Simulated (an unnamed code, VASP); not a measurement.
Mg9O8 in VASP and in the unnamed code

```
Mg O
1.0
     0.00000    4.01500    4.01500
     4.01500    0.00000    4.01500
     4.01500    4.01500    0.00000
Mg O
9 8
Direct
  0.97838 0.06477 0.97959
  0.99865 0.00092 0.50124
  0.97823 0.47891 0.97935
  0.97832 0.47906 0.56539
  0.50039 0.00098 0.99929
  0.50034 0.00094 0.50123
  0.56434 0.47900 0.97948
  0.50033 0.49917 0.50128
  0.12484 0.62516 0.12586
  0.25420 0.23813 0.25460
  0.27863 0.24089 0.74125
  0.25398 0.75438 0.25463
  0.25404 0.75447 0.73873
  0.74022 0.24086 0.27993
  0.74030 0.24088 0.74135
  0.73779 0.75454 0.25464
  0.74026 0.77942 0.74121
```

Alike in both runs: functional PBE; k mesh 3 × 3 × 3; occupations gaussian, width 0.02 eV; no spin polarisation.

The unnamed code relaxed the structure, and its values are those at the end. VASP's run is a single point on that final structure, the one shown.

|  | VASP | unnamed code |
| --- | --- | --- |
| version | VASP 6.6.1 | unnamed code |
| potentials or method | VASP PAW PBE potentials, release 64 (Mg_sv, O), cutoff 520 eV | scalar-relativistic, plane waves, PAW |
| valence electrons in the cell | 138 | 138 |

|  | VASP | unnamed code | unnamed code less VASP |
| --- | --- | --- | --- |
| rms of the force components (eV/Å) | 0.014 | 0.005 | -0.0086 |

The functional is the same, so the differences come from potentials, cutoffs and numerics.

The k mesh is coarse, so the values compare programs but aren't converged. Noted on VASP's run: the cutoff is short for stress, so the pressure is rough.

A closer look at the VASP input:

A setting needs another look in the VASP run above. ENCUT = 520 eV leaves little margin over the default cutoff (ENMAX) of the Mg_sv potential. An incomplete basis shows most in the stress, where it acts as a false pressure (Pulay stress), and so also in a relaxed cell. The usual choice for stresses is about 1.3 times the largest ENMAX.

The run was repeated with this line in the INCAR, all else as before:

```
ENCUT = 650
```

|  | first run | second run |
| --- | --- | --- |
| pressure (GPa) | 89.18 | 90.60 |
| largest force on an atom (eV/Å) | 0.043 | 0.044 |

With the change the pressure rises by 1.42 GPa. As far as this setting goes, the second run's values are the better ones. The other settings and the input cell are as before, and weren't tested.

Both runs used VASP 6.6.1, the later one in a build with local bug fixes that don't change this comparison.

Launch commands:

- VASP: `mpirun -np 1 vasp_std > vasp.out`
- unnamed code: `dft run input.yaml --threads 2 --pin off --max-ram 5120MiB --backend cpu --events-out ev --progress --plain --runs-dir out`
